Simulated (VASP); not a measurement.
The system is MgO.

```
CELL_PARAMETERS angstrom
0.00000 2.13515 2.13515
2.13515 0.00000 2.13515
2.13515 2.13515 0.00000
ATOMIC_POSITIONS crystal
Mg 0.00000 0.00000 0.00000
O 0.50000 0.50000 0.50000
```

Base run:

- Program: VASP 6.6.1
- Functional: LDA
- Potentials or basis: VASP PAW LDA potentials, release 64 (Mg_sv, O)
- Cutoff: 600 eV
- k mesh: 10 × 10 × 10
- Occupations: gaussian, width 0.05 eV
- Spin: no spin polarisation

Its results: band gap on the k mesh 4.29 eV, direct; pressure -11.5 GPa.

Q: The run is repeated on the same cell with these changes: potentials or basis from VASP PAW LDA potentials, release 64 (Mg_sv, O) to VASP PAW LDA potentials, release 64 (Mg, O); cutoff from 600 eV to 520 eV; further incar settings from ALGO = Normal; EDIFF = 1e-06; NBANDS = 15 to ALGO = Normal; EDIFF = 1e-06; NBANDS = 11; valence electrons from 16 to 8. What comes out?

A: Band gap on the k mesh 4.27 eV, direct; pressure -13.2 GPa.

Caveats: the cutoff is under 1.25 times the usual one of these potentials, so pressure, stress and relaxed cells hold a basis-set (Pulay) error (some runs).


Checking the settings:

A setting needs another look in one of the VASP runs behind these results (MgO, LDA, 10×10×10 mesh, Mg_sv). ENCUT = 600 eV leaves little margin over the default cutoff (ENMAX) of the Mg_sv potential. An incomplete basis shows most in the stress, where it acts as a false pressure (Pulay stress), and so also in a relaxed cell. The usual choice for stresses is about 1.3 times the largest ENMAX.

The run was repeated with this line in the INCAR, all else as before:

```
ENCUT = 650
```

|  | first run | second run |
| --- | --- | --- |
| pressure (GPa) | -11.45 | -11.79 |
| gap on the k mesh (eV) | 4.29 | 4.29 |

With the change the pressure falls by 0.34 GPa. As far as this setting goes, the second run's values are the better ones. The other settings and the input cell are as before, and weren't tested.

Both runs used VASP 6.6.1, the later one in a build with local bug fixes that don't change this comparison. The second took 6.5 s on one core of an Intel Xeon 6975P-C, on a shared host.

The runs were launched with:

```sh
mpirun -np 1 vasp_std > vasp.out
```
